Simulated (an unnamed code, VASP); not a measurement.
# SnTeS in two plane-wave programs, part 2 of 3

Aim: how closely do two programs agree when they are given the same cell, functional and k mesh? The cell is taken from a series of runs on this material, whose earlier steps may have relaxed, scaled, displaced or heated it; both programs get it as it stands.

VASP 6.6.1 and the unnamed code.

So far: Set-up; the unnamed code: zone-centre phonons, PBE, pair 1.

## 3. VASP: zone-centre phonons, PBE, pair 1

Level of this step: PBE; plane waves and PAW (Sn_d, S, Te) (VASP).

The same cell, functional, mesh and smearing now go to VASP, with its own data sets.

Lines of VASP's logs that name or quote its potential files are left out.

File INCAR:

```
SYSTEM = SnTeS
PREC = Accurate
ENCUT = 500
EDIFF = 1E-08
NELM = 120
ISMEAR = 1
SIGMA = 0.2
LREAL = .FALSE.
ALGO = Normal
GGA = PE
NBANDS = 19
LORBIT = 11
LWAVE = .FALSE.
LCHARG = .FALSE.
ISIF = 2
LDIPOL = .TRUE.
IDIPOL = 3
DIPOL = 0.5 0.5 0.332
LVHAR = .TRUE.
IBRION = 8
LASPH = .TRUE.
GGA_COMPAT = .FALSE.
NELMDL = -8
KPAR = 2
```

File POSCAR:

```
SnTeS
1.0
    3.8950912418      0.0000000000      0.0000000000
   -1.9475456209      3.2720505264      0.0000000000
    0.0000000000      0.0000000000     30.0000000000
Sn S Te
1 1 1
Direct
    0.0013780253      0.0027560505      0.3377614883
    0.3355942167      0.6711884334      0.3855839574
    0.6630277580      0.3260555161      0.2733212209
```

File KPOINTS:

```
Automatic mesh
0
Gamma
12 12 1
0 0 0
```

The projector-augmented-wave data sets are Sn_d, S and Te (PBE family, release 64).

Launch:

```console
$ mpirun -np 2 vasp_std
```

Numbers of over 12 decimals in the logs are rounded to 6 here.

Log:

```text
[banner, memory and clock lines left out]
running    2 mpi-ranks, on    1 nodes
 distrk:  each k-point on    1 cores,    2 groups
 distr:  one band on    1 cores,    1 groups

 POSCAR found type information on POSCAR SnS Te
 POSCAR found :  3 types and       3 ions
 LDA part: xc-table for (Slater+PW92), standard interpolation
 POSCAR, INCAR and KPOINTS ok, starting setup
 FFT: planning ... GRIDC
 FFT: planning ... GRID_SOFT
 FFT: planning ... GRID
 WAVECAR not read
 entering main loop
       N       E                     dE             d eps       ncg     rms          rms(c)
DAV:   1     0.168762344824E+03    0.16876E+03   -0.10157E+04  1978   0.984E+02
DAV:   2     0.778467659555E+01   -0.16098E+03   -0.15723E+03  2138   0.213E+02
DAV:   3    -0.112549419543E+02   -0.19040E+02   -0.18910E+02  2200   0.838E+01
DAV:   4    -0.118261379391E+02   -0.57120E+00   -0.56949E+00  2331   0.170E+01
DAV:   5    -0.118396471575E+02   -0.13509E-01   -0.13508E-01  2515   0.250E+00
DAV:   6    -0.118397787833E+02   -0.13163E-03   -0.13162E-03  2334   0.227E-01
DAV:   7    -0.118397847890E+02   -0.60058E-05   -0.60059E-05  2572   0.432E-02
DAV:   8    -0.118397848763E+02   -0.87291E-07   -0.86986E-07  2340   0.534E-03    0.753E+00
DAV:   9    -0.115413131693E+02    0.29847E+00   -0.14679E+00  2248   0.808E+00    0.489E+00
DAV:  10    -0.115675021011E+02   -0.26189E-01   -0.11292E+00  1977   0.516E+00    0.184E+00
DAV:  11    -0.115218892259E+02    0.45613E-01   -0.53693E-01  1878   0.298E+00    0.492E-01
DAV:  12    -0.115191623858E+02    0.27268E-02   -0.30935E-02  2070   0.115E+00    0.401E-01
DAV:  13    -0.115193210684E+02   -0.15868E-03   -0.57854E-03  2214   0.370E-01    0.278E-01
DAV:  14    -0.115192131080E+02    0.10796E-03   -0.35174E-03  2185   0.272E-01    0.154E-01
[...]
DAV:  27    -0.115193301327E+02   -0.97083E-06   -0.18661E-08  1737   0.363E-04    0.532E-04
DAV:  28    -0.115193304527E+02   -0.32006E-06   -0.20286E-09  1852   0.226E-04    0.212E-04
DAV:  29    -0.115193308879E+02   -0.43520E-06   -0.52866E-09  1483   0.286E-04    0.279E-04
DAV:  30    -0.115193309506E+02   -0.62658E-07   -0.12029E-10  1841   0.125E-04    0.211E-04
DAV:  31    -0.115193310352E+02   -0.84654E-07   -0.55316E-10  1544   0.110E-04    0.508E-05
DAV:  32    -0.115193310636E+02   -0.28399E-07    0.16531E-10  1799   0.634E-05    0.448E-05
DAV:  33    -0.115193310747E+02   -0.11102E-07    0.31832E-10  1568   0.318E-05    0.445E-05
DAV:  34    -0.115193310805E+02   -0.57985E-08    0.34853E-10  1529   0.175E-05
   1 F= -.11519331E+02 E0= -.11519462E+02  d E =0.393411E-03
 Linear response reoptimize wavefunctions to high precision
DAV:   1    -0.115193310831E+02   -0.25780E-08    0.35719E-10  1555   0.164E-05
DAV:   2    -0.115193310831E+02    0.20009E-10    0.37501E-10  1254   0.690E-06
 Linear response DOF=           9
 Linear response progress:
  Degree of freedom:   1/  9
       N       E                     dE             d eps       ncg     rms          rms(c)
RMM:   1    -0.208715559517E+00   -0.20872E+00    0.69605E-01  3318   0.131E+01
RMM:   2    -0.214257543632E+00   -0.55420E-02   -0.14611E-02  5121   0.922E-01    0.881E-02
RMM:   3    -0.214168412756E+00    0.89131E-04   -0.12027E-03  5603   0.248E-01    0.479E-02
RMM:   4    -0.213921282538E+00    0.24713E-03   -0.15725E-04  5697   0.812E-02    0.200E-02
RMM:   5    -0.213812124485E+00    0.10916E-03   -0.14654E-05  5714   0.328E-02    0.540E-03
RMM:   6    -0.213818358922E+00   -0.62344E-05   -0.66012E-06  6321   0.125E-02    0.241E-03
RMM:   7    -0.213824807635E+00   -0.64487E-05   -0.55683E-07  6224   0.489E-03    0.664E-04
RMM:   8    -0.213827468832E+00   -0.26612E-05    0.68209E-08  6279   0.212E-03    0.104E-04
RMM:   9    -0.213827930058E+00   -0.46123E-06    0.54875E-08  6411   0.939E-04    0.517E-05
[...]
RMM:  11    -0.102594996898E+00   -0.19200E-06    0.12752E-08  6292   0.404E-05    0.152E-05
RMM:  12    -0.102594980445E+00    0.16453E-07    0.14711E-07  5874   0.193E-05    0.444E-06
RMM:  13    -0.102594987202E+00   -0.67565E-08   -0.33764E-08  6229   0.867E-06    0.929E-07
 first order change of Fermi-energy  -0.20904E-03
 force on displaced ion       2 direction 1 :  -2.557  -0.004   0.001
 Linear response progress:
  Degree of freedom:   5/  9
       N       E                     dE             d eps       ncg     rms          rms(c)
RMM:   1    -0.102749661409E+00   -0.10275E+00    0.37227E-02  3823   0.182E+00
RMM:   2    -0.101490501012E+00    0.12592E-02   -0.36447E-03  2978   0.362E-01    0.118E-01
RMM:   3    -0.101815386361E+00   -0.32489E-03   -0.29169E-04  3125   0.108E-01    0.548E-02
RMM:   4    -0.102140671389E+00   -0.32529E-03   -0.72829E-05  3225   0.491E-02    0.134E-02
RMM:   5    -0.102197452577E+00   -0.56781E-04   -0.54622E-06  3341   0.149E-02    0.653E-03
RMM:   6    -0.102194840241E+00    0.26123E-05   -0.13264E-06  3129   0.622E-03    0.346E-03
RMM:   7    -0.102192117457E+00    0.27228E-05   -0.14434E-08  3342   0.200E-03    0.197E-03
RMM:   8    -0.102200488315E+00   -0.83709E-05   -0.70936E-08  3094   0.126E-03    0.141E-04
RMM:   9    -0.102200679123E+00   -0.19081E-06    0.95645E-09  3644   0.388E-04    0.740E-05
RMM:  10    -0.102200081003E+00    0.59812E-06    0.38867E-07  3362   0.156E-04    0.322E-05
[...]
RMM:  10    -0.129125746460E+00   -0.27166E-04   -0.63453E-07  3260   0.222E-03    0.749E-04
RMM:  11    -0.129143423408E+00   -0.17677E-04   -0.60162E-07  3027   0.217E-03    0.301E-04
RMM:  12    -0.129142478291E+00    0.94512E-06    0.28203E-07  3390   0.792E-04    0.146E-04
RMM:  13    -0.129145477063E+00   -0.29988E-05   -0.87179E-07  3253   0.961E-04    0.114E-04
RMM:  14    -0.129144822879E+00    0.65418E-06   -0.15232E-07  3290   0.333E-04    0.119E-04
[...]
RMM:  18    -0.129141757517E+00    0.15946E-06    0.51486E-08  3256   0.543E-05    0.914E-06
RMM:  19    -0.129141657587E+00    0.99930E-07   -0.43157E-08  3360   0.335E-05    0.347E-06
RMM:  20    -0.129141701119E+00   -0.43532E-07   -0.76550E-09  3316   0.176E-05    0.139E-06
RMM:  21    -0.129141769368E+00   -0.68248E-07   -0.18132E-08  3066   0.132E-05    0.222E-06
RMM:  22    -0.129141870867E+00   -0.10150E-06    0.77913E-09  3169   0.111E-05    0.118E-06
RMM:  23    -0.129141938521E+00   -0.67654E-07    0.53777E-09  3128   0.936E-06    0.902E-07
RMM:  24    -0.129141962991E+00   -0.24470E-07    0.59896E-09  2732   0.832E-06    0.403E-07
RMM:  25    -0.129141966832E+00   -0.38411E-08    0.11162E-09  2573   0.802E-06    0.129E-07
 first order change of Fermi-energy  -0.12504E+01
 force on displaced ion       2 direction 3 :  -0.000  -0.319  -9.442
 Linear response progress:
  Degree of freedom:   7/  9
       N       E                     dE             d eps       ncg     rms          rms(c)
RMM:   1    -0.422444759512E-01   -0.42244E-01    0.22786E-02  6348   0.869E-01
RMM:   2    -0.419879625232E-01    0.25651E-03   -0.17689E-03  5005   0.226E-01    0.542E-02
RMM:   3    -0.420975258852E-01   -0.10956E-03   -0.11968E-04  5529   0.666E-02    0.353E-02
RMM:   4    -0.422117367796E-01   -0.11421E-03   -0.18538E-05  5597   0.284E-02    0.857E-03
RMM:   5    -0.422419310495E-01   -0.30194E-04   -0.13656E-06  5955   0.812E-03    0.259E-03
RMM:   6    -0.422418722148E-01    0.58835E-07   -0.14837E-07  5603   0.314E-03    0.359E-04
RMM:   7    -0.422420370694E-01   -0.16485E-06    0.59991E-08  6009   0.801E-04    0.222E-04
RMM:   8    -0.422426930574E-01   -0.65599E-06    0.99238E-08  5699   0.325E-04    0.274E-05
RMM:   9    -0.422427231457E-01   -0.30088E-07    0.15367E-07  6360   0.106E-04    0.202E-05
RMM:  10    -0.422426971885E-01    0.25957E-07    0.34507E-08  5974   0.301E-05    0.103E-05
RMM:  11    -0.422426927521E-01    0.44365E-08    0.16440E-09  5950   0.153E-05    0.293E-06
 first order change of Fermi-energy  -0.12174E-03
 force on displaced ion       3 direction 1 :  -1.770   0.000  -0.001
 Linear response progress:
  Degree of freedom:   8/  9
       N       E                     dE             d eps       ncg     rms          rms(c)
RMM:   1    -0.416164774495E-01   -0.41616E-01    0.20421E-02  3678   0.853E-01
RMM:   2    -0.412930162845E-01    0.32346E-03   -0.16683E-03  2912   0.220E-01    0.524E-02
RMM:   3    -0.413940225680E-01   -0.10101E-03   -0.10719E-04  3238   0.636E-02    0.334E-02
[... 8 lines left out ...]
RMM:  12    -0.415248858768E-01   -0.12965E-07    0.44372E-08  3627   0.147E-05    0.431E-06
RMM:  13    -0.415249001975E-01   -0.14321E-07    0.38804E-09  3265   0.217E-05    0.221E-06
RMM:  14    -0.415248954644E-01    0.47331E-08    0.15119E-08  3320   0.897E-06    0.144E-06
 first order change of Fermi-energy   0.20767E-02
 force on displaced ion       3 direction 2 :   0.000  -1.678  -0.027
 Linear response progress:
  Degree of freedom:   9/  9
       N       E                     dE             d eps       ncg     rms          rms(c)
RMM:   1    -0.826043918859E-01   -0.82604E-01    0.51374E-02  3560   0.153E+00
RMM:   2    -0.737149613683E-01    0.88894E-02   -0.93383E-03  3332   0.467E-01    0.214E-01
RMM:   3    -0.737413763302E-01   -0.26415E-04   -0.59669E-03  3238   0.319E-01    0.196E-01
RMM:   4    -0.712240414410E-01    0.25173E-02   -0.83678E-04  2929   0.139E-01    0.629E-02
RMM:   5    -0.712372125523E-01   -0.13171E-04   -0.17556E-04  3137   0.603E-02    0.264E-02
RMM:   6    -0.712983457411E-01   -0.61133E-04   -0.10056E-05  3418   0.188E-02    0.162E-02
RMM:   7    -0.714047803144E-01   -0.10643E-03   -0.96606E-06  3163   0.128E-02    0.347E-03
RMM:   8    -0.714226709867E-01   -0.17891E-04   -0.20375E-06  3452   0.560E-03    0.224E-03
RMM:   9    -0.714759535492E-01   -0.53283E-04   -0.13740E-06  3206   0.379E-03    0.133E-03
RMM:  10    -0.714869756401E-01   -0.11022E-04   -0.40429E-07  3154   0.168E-03    0.827E-04
RMM:  11    -0.715088621466E-01   -0.21887E-04   -0.12020E-06  3116   0.234E-03    0.369E-04
RMM:  12    -0.715106107401E-01   -0.17486E-05    0.77047E-08  3408   0.648E-04    0.246E-04
RMM:  13    -0.715118927274E-01   -0.12820E-05   -0.24309E-07  3426   0.983E-04    0.141E-04
RMM:  14    -0.715117397501E-01    0.15298E-06    0.44322E-08  3394   0.309E-04    0.980E-05
[...]
RMM:  19    -0.715080664033E-01    0.22992E-06   -0.85476E-09  3251   0.448E-05    0.517E-06
RMM:  20    -0.715080848038E-01   -0.18400E-07    0.22385E-08  3520   0.166E-05    0.168E-06
RMM:  21    -0.715081104820E-01   -0.25678E-07   -0.34668E-09  3241   0.107E-05    0.114E-06
RMM:  22    -0.715081534239E-01   -0.42942E-07    0.73307E-09  3182   0.664E-06    0.101E-06
RMM:  23    -0.715082334427E-01   -0.80019E-07    0.17333E-09  3155   0.593E-06    0.680E-07
RMM:  24    -0.715082853156E-01   -0.51873E-07    0.18922E-10  3080   0.473E-06    0.738E-07
RMM:  25    -0.715082980862E-01   -0.12771E-07    0.14356E-09  2430   0.325E-06    0.269E-07
RMM:  26    -0.715083028097E-01   -0.47235E-08   -0.64478E-10  2245   0.305E-06    0.106E-07
 first order change of Fermi-energy  -0.12077E+01
 force on displaced ion       3 direction 3 :   0.000  -0.018  -5.792
 Linear response finished
```

OUTCAR, selected parts (step 3):

```text
ion  position               nearest neighbor table
   1  0.001  0.003  0.338-   2 2.62   2 2.65   2 2.65   3 2.94   3 2.94   3 2.94
   2  0.336  0.671  0.386-   1 2.62   1 2.65   1 2.65
   3  0.663  0.326  0.273-   1 2.94   1 2.94   1 2.94

  LATTYP: Found a base centered orthorhombic cell.
 ALAT       =     3.8950912418
 B/A-ratio  =     1.6800892833
 C/A-ratio  =     7.7020018628

 Subroutine GETGRP returns: Found  2 space group operations
 (whereof  2 operations were pure point group operations)

The static configuration has the point symmetry C_1h.

 Found     43 irreducible k-points:

   k-points           NKPTS =     43   k-points in BZ     NKDIM =     43   number of bands    NBANDS=     19

   dimension x,y,z NGX =    28 NGY =   28 NGZ =  224
   dimension x,y,z NGXF=    56 NGYF=   56 NGZF=  448

   ENCUT  =  500.0 eV  36.75 Ry    6.06 a.u.   7.10  6.94 54.70*2*pi/ulx,y,z

   NELECT =      26.0000    total number of electrons

 k-points in reciprocal lattice and weights: Automatic mesh
   0.00000000  0.00000000  0.00000000       0.007
   0.08333333 -0.00000000  0.00000000       0.028
   0.16666667  0.00000000  0.00000000       0.028
   0.25000000 -0.00000000  0.00000000       0.028
   0.33333333  0.00000000  0.00000000       0.028
   0.41666667 -0.00000000  0.00000000       0.028
   0.50000000 -0.00000000  0.00000000       0.014
   0.00000000  0.08333333  0.00000000       0.014
   0.08333333  0.08333333  0.00000000       0.028
[...]
0.16666667  0.41666667  0.00000000       0.014
   0.00000000  0.50000000  0.00000000       0.007

 dipolmoment           0.000000      0.000000      0.048048 electrons x Angstroem

 average (electrostatic) potential at core
       1-110.1965       2 -94.4193       3 -96.9227

  Total        0.5523486      0.9744899     -0.0020913      0.0000000     -0.0021326      0.0000000
  in kB        2.3145412      4.0834667     -0.0087632      0.0000000     -0.0089365      0.0000000
  external PRESSURE =       2.1297482 kB  Pullay stress =       0.0000000 kB

  energy-cutoff  :      500.00
  volume of cell :      382.35
      direct lattice vectors                 reciprocal lattice vectors
     3.895091242  0.000000000  0.000000000     0.256733395  0.152809376  0.000000000
    -1.947545621  3.272050526  0.000000000     0.000000000  0.305618753  0.000000000
     0.000000000  0.000000000 30.000000000     0.000000000  0.000000000  0.033333333

 POSITION                                       TOTAL-FORCE (eV/Angst)
 -----------------------------------------------------------------------------------
      0.00000      0.00902     10.13284         0.000000      0.001440      0.005973
      0.00000      2.19616     11.56752        -0.000000     -0.001391      0.001344
      1.94755      1.06687      8.19964        -0.000000     -0.000049     -0.007316
 -----------------------------------------------------------------------------------
    total drift:                                0.000000     -0.000540     -0.001027

 Eigenvectors and eigenvalues of the dynamical matrix
 ----------------------------------------------------

   1 f  =    9.099126 THz    57.171496 2PiTHz  303.514177 cm-1    37.630945 meV
             X         Y         Z           dx          dy          dz
      0.000000  0.009018 10.132845     0.000000   -0.025283   -0.362612
      0.000000  2.196162 11.567519     0.000000    0.049601    0.929096
      1.947546  1.066870  8.199637    -0.000000   -0.000848    0.046839

   2 f  =    5.195061 THz    32.641532 2PiTHz  173.288587 cm-1    21.485037 meV
             X         Y         Z           dx          dy          dz
      0.000000  0.009018 10.132845    -0.000000   -0.460704   -0.013812
      0.000000  2.196162 11.567519     0.000000    0.884178   -0.066952
      1.947546  1.066870  8.199637    -0.000000    0.000987    0.036154

   3 f  =    4.847456 THz    30.457462 2PiTHz  161.693713 cm-1    20.047456 meV
             X         Y         Z           dx          dy          dz
      0.000000  0.009018 10.132845     0.435012   -0.000000   -0.000000
      0.000000  2.196162 11.567519    -0.899762    0.000000    0.000000
      1.947546  1.066870  8.199637     0.034548    0.000000    0.000000

   4 f  =    3.785624 THz    23.785780 2PiTHz  126.274841 cm-1    15.656078 meV
             X         Y         Z           dx          dy          dz
      0.000000  0.009018 10.132845     0.000000   -0.016748    0.407538
      0.000000  2.196162 11.567519     0.000000    0.049217    0.200796
      1.947546  1.066870  8.199637    -0.000000   -0.008556   -0.889279

   5 f  =    2.504812 THz    15.738201 2PiTHz   83.551550 cm-1    10.359067 meV
             X         Y         Z           dx          dy          dz
      0.000000  0.009018 10.132845     0.623937   -0.000000    0.000000
      0.000000  2.196162 11.567519     0.273550   -0.000000    0.000000
      1.947546  1.066870  8.199637    -0.732034    0.000000    0.000000

   6 f  =    2.434769 THz    15.298105 2PiTHz   81.215153 cm-1    10.069391 meV
             X         Y         Z           dx          dy          dz
      0.000000  0.009018 10.132845    -0.000000   -0.600008   -0.001497
      0.000000  2.196162 11.567519    -0.000000   -0.312842    0.001143
      1.947546  1.066870  8.199637     0.000000    0.736161   -0.013525

   7 f/i=    0.002015 THz     0.012661 2PiTHz    0.067218 cm-1     0.008334 meV
             X         Y         Z           dx          dy          dz
      0.000000  0.009018 10.132845     0.000000    0.653205    0.000781
      0.000000  2.196162 11.567519     0.000000    0.339633    0.000542
      1.947546  1.066870  8.199637     0.000000    0.676736    0.000464

   8 f/i=    0.015477 THz     0.097245 2PiTHz    0.516255 cm-1     0.064007 meV
             X         Y         Z           dx          dy          dz
      0.000000  0.009018 10.132845     0.649205   -0.000000   -0.000000
      0.000000  2.196162 11.567519     0.340000   -0.000000   -0.000000
      1.947546  1.066870  8.199637     0.680391   -0.000000   -0.000000

   9 f/i=    1.490900 THz     9.367599 2PiTHz   49.731063 cm-1     6.165863 meV
             X         Y         Z           dx          dy          dz
      0.000000  0.009018 10.132845    -0.000000    0.012069   -0.837993
      0.000000  2.196162 11.567519    -0.000000   -0.011225   -0.303279
      1.947546  1.066870  8.199637    -0.000000   -0.004495   -0.453319

 ELASTIC MODULI CONTR FROM IONIC RELAXATION (kBar)
 Direction    XX          YY          ZZ          XY          YZ          ZX
 --------------------------------------------------------------------------------
 XX         -62.9847    -39.2370    -78.2987      0.0000     13.4856     -0.0000
 YY         -39.2370    -59.1156    -70.3903      0.0000    -13.1650     -0.0000
 ZZ         -78.2987    -70.3903   -143.5943      0.0000      0.8864     -0.0000
 XY           0.0000      0.0000      0.0000     -6.2972      0.0000      3.5597
 YZ          13.4856    -13.1650      0.8864      0.0000    -23.4669     -0.0000
 ZX          -0.0000     -0.0000     -0.0000      3.5597     -0.0000    -73.5916
 --------------------------------------------------------------------------------

 vacuum level on the upper side and lower side of the slab         2.712         2.030
```

Energies printed during the response cycles are not total energies of the cell.

## 4. Comparison

Known differences besides the potentials themselves: the unnamed code cuts the interaction across the vacuum, VASP repeats the sheet with a dipole correction (LDIPOL); the data sets hold 36 valence electrons in the unnamed code (on its PAW soft_1 files) and 26 in VASP; the cutoff is 420 eV in the unnamed code and 500 eV in VASP. Total energies have different zeros and are not compared.

Both answers:

```csv
quantity,unnamed code,VASP,difference
frequency 1 of the sorted lists (cm⁻¹),0.0,-49.7,+49.7
```

That frequency is where the two lists differ most. Here are all the zone-centre modes by rising frequency (cm⁻¹; imaginary ones negative). Three are rigid translations and should lie at zero:

```csv
program,modes
unnamed code,"0.0, 0.0, 0.0, 81.1, 83.1, 136.5, 163.0, 174.8, 293.2"
VASP,"-49.7, -0.5, -0.1, 81.2, 83.6, 126.3, 161.7, 173.3, 303.5"
```

Not compared: the zone-centre modes one by one (VASP has an acoustic mode far from zero). Where the cell holds vacuum, a pressure given here is an average over it and none of the material.

## Rerun: the dipole correction in a response run

The input of VASP's phonon run in step 3 combines linear response (IBRION = 8) with the dipole correction (LDIPOL). VASP doesn't warn of that, but in this version the combination can spoil the modes that move atoms along the normal. The modes show it: a free slab can be moved in any direction at no cost, so three of them must be zero, yet only two lie within 10 cm⁻¹ of zero.

The rerun leaves the dipole correction out. Changes to INCAR:

```diff
-LDIPOL = .TRUE.
-IDIPOL = 3
-DIPOL = 0.5 0.5 0.332
-LVHAR = .TRUE.
-KPAR = 2
+KPAR = 16
```

KPAR shares the k points among the ranks. The runs of the test:

| run | LDIPOL |
| --- | --- |
| first run | on |
| rerun | off |
| finite displacements | on |

The modes in cm⁻¹, with imaginary ones negative and each column sorted, so that a row need not be the same vibration throughout:

| no. | first run | rerun | finite displacements | unnamed code, unchanged |
| --- | --- | --- | --- | --- |
| 1 | -49.7 | -0.5 | -0.4 | 0.0 |
| 2 | -0.5 | -0.3 | -0.2 | 0.0 |
| 3 | -0.1 | -0.1 | -0.1 | 0.0 |
| 4 | 81.2 | 81.3 | 81.3 | 81.1 |
| 5 | 83.6 | 83.5 | 83.5 | 83.1 |
| 6 | 126.3 | 136.7 | 136.9 | 136.5 |
| 7 | 161.7 | 161.6 | 161.6 | 163.0 |
| 8 | 173.3 | 173.2 | 173.2 | 174.8 |
| 9 | 303.5 | 293.3 | 293.6 | 293.2 |

Finite displacements (IBRION = 6) are an independent check, and do work with the dipole correction. Row by row, the rerun and that check differ by at most 0.4 cm⁻¹. The first run was on 2 MPI ranks of Intel Xeon Platinum 8375C at 2.90GHz (Ice Lake), shared host. The new runs used another build of VASP 6.6.1, on 16 MPI ranks of AMD EPYC (Zen 5) in a virtual machine, shared host.

Row by row, the first run and the rerun differ most at no. 1 (-49.7 against -0.5 cm⁻¹), no. 6 (126.3 against 136.7 cm⁻¹) and no. 9 (303.5 against 293.3 cm⁻¹). Row by row, the rerun and the unnamed code differ by at most 1.7 cm⁻¹. The new values replace the first ones. The other numbers above are still those of the first settings.

(Continued in part 3 of 3.)

[Lines on the potential files, build, host, timing and source positions are cut from VASP's logs without a mark.]

[Logs are printed without paths, hosts, clocks, repeated set-up lines and the standing remarks that a program may print on its own settings, such as how far it seeks lower states.]

[Hosts, paths, dates, database ids (printed as entryN), source tags and the programs' standing remarks are cut or masked in the printed files.]

[VASP runs that did not converge can be left out without a line of their own.]
